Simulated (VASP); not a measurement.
A run of VASP 6.6.1 is set up as follows.

File INCAR:

```
SYSTEM = CdS
ALGO = Normal
EDIFF = 1E-8
ENCUT = 440
GGA_COMPAT = .FALSE.
ISIF = 2
ISMEAR = 0
KPAR = 8
LASPH = .TRUE.
LCALCEPS = .TRUE.
LCHARG = .FALSE.
LMIXTAU = .TRUE.
LREAL = .FALSE.
LWAVE = .FALSE.
METAGGA = R2SCAN
NELM = 120
PREC = Accurate
SIGMA = 0.01
```

The input KPOINTS:

```
k-points
0
G
  6 6 4
  0 0 0
```

The input POSCAR:

```
CdS
1.0
    4.1229552699      0.0000000000      0.0000000000
   -2.0614776350      3.5705840024      0.0000000000
    0.0000000000      0.0000000000      6.6983503851
Cd S
2 2
Direct
    0.3333333333      0.6666666667     -0.0009631164
    0.6666666667      0.3333333333      0.4990368836
    0.3333333333      0.6666666667      0.3759631164
    0.6666666667      0.3333333333      0.8759631164
```

Potentials or basis: VASP PAW PBE potentials, release 64 (Cd, S).

The run is started by

```sh
$ cat potpaw_PBE.64/Cd/POTCAR potpaw_PBE.64/S/POTCAR > POTCAR
$ mpirun -np 8 vasp_std > vasp.out
```

(1) Predict the electronic dielectric tensor (diagonal).

(2) Predict the Born charges (mean of the diagonal).

(3) Estimate the band gap on the k mesh.

Results:

(1) 5.29, 5.29, 5.40.

(2) Cd +2.14; S -2.14 e.

(3) 1.70 eV.

Caveat: the cell differs from its parent crystal (strain -1.0%).

The VASP run behind this (4 atoms in its input) took 14 min on 8 MPI ranks of AMD EPYC 7R13 (Zen 3). The host was shared, so the time is rough.

Follow-up:

The output of the VASP run above holds a warning:

```
One or more components of EFIELD_PEAD are too large for comfort. In
all probability, you are too near to the onset of Zener tunneling.
Possible SOLUTIONS:
) Choose a smaller electric field.
) Use a less dense grid of k-points.
```

The finite field is too strong for this gap and k mesh. Near the onset of Zener tunnelling the polarised state is no longer stable, and the response needn't be linear. A weaker field also needs a tight EDIFF, as the signal shrinks with it.

So the calculation was run again with this line in the INCAR, all else as before:

```
EFIELD_PEAD = 0.002 0.002 0.002
```

The warning no longer appears.

|  | first run | second run |
| --- | --- | --- |
| electronic dielectric constant, mean of the diagonal | 5.32 | 5.33 |
| largest Born charge in size, mean of the diagonal (e) | 2.14 | 2.22 |

With the change the largest Born charge rises by 0.08 e. The weaker field's signal is nearer the noise of the electronic convergence, so the difference is a guide to the uncertainty rather than a correction.

Both runs used VASP 6.6.1, the later one in a build with local bug fixes that don't change this comparison. The second took 17 min on one core of an Intel Xeon 6975P-C, on a shared host.
